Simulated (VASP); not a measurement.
Input of a VASP 6.6.1 run:

File INCAR:

```
SYSTEM = BP
PREC = Accurate
ENCUT = 520
EDIFF = 1E-8
ISMEAR = 0
SIGMA = 0.01
LREAL = .False.
LASPH = .True.
NELM = 80
ALGO = Normal
ISIF = 2
LWAVE = .False.
LCHARG = .False.
METAGGA = R2SCAN
LMIXTAU = .True.
LCALCEPS = .True.
```

The input KPOINTS:

```
Automatic mesh
0
Gamma
  8 8 8
  0 0 0
```

The input POSCAR:

```
BP
1.0
    0.0000000000      2.2683156689      2.2002661989
    2.2683156689      0.0000000000      2.2002661989
    2.2683156689      2.2683156689      0.0000000000
B P
1 1
Direct
    0.0000000000      0.0000000000      0.0000000000
    0.2500000000      0.2500000000      0.2500000000
```

Potentials or basis: VASP PAW PBE potentials, release 64 (B, P).

Command:

```bash
$ cat potpaw_PBE.64/B/POTCAR potpaw_PBE.64/P/POTCAR > POTCAR
$ mpirun -np 1 vasp_std > vasp.out
```

(1) Estimate the electronic dielectric tensor (diagonal).

(2) Estimate the Born charges (mean of the diagonal).

(3) What does it give for the band gap on the k mesh?

## Answers

(1) 8.78, 8.78, 8.36.

(2) B -0.54; P +0.54 e.

(3) 0.95 eV (least direct gap 3.36 eV).

Caveat: the cell differs from its parent crystal (uniaxial z strain -3.0%).

The VASP run behind this (2 atoms in its input) took 14 min (wall time) on one MPI rank of Intel Xeon Platinum 8488C (Sapphire Rapids). The host was shared, so the time is rough.

A second look at the settings:

The output of the VASP run above holds a warning:

```
One or more components of EFIELD_PEAD are too large for comfort. In
all probability, you are too near to the onset of Zener tunneling.
Possible SOLUTIONS:
) Choose a smaller electric field.
) Use a less dense grid of k-points.
```

The finite field is too strong for this gap and k mesh. Near the onset of Zener tunnelling the polarised state is no longer stable, and the response needn't be linear. A weaker field also needs a tight EDIFF, as the signal shrinks with it.

The run was repeated with this line in the INCAR, all else as before:

```
EFIELD_PEAD = 0.002 0.002 0.002
```

The warning no longer appears.

|  | first run | second run |
| --- | --- | --- |
| electronic dielectric constant, mean of the diagonal | 8.64 | 8.55 |

With the change the dielectric constant falls by 0.09 (1.0 %). The weaker field's signal is nearer the noise of the electronic convergence, so the difference is a guide to the uncertainty rather than a correction.

Both runs used VASP 6.6.1, the later one in a build with local bug fixes that don't change this comparison. The second took 7.6 min on one core of an Intel Xeon 6975P-C, on a shared host.
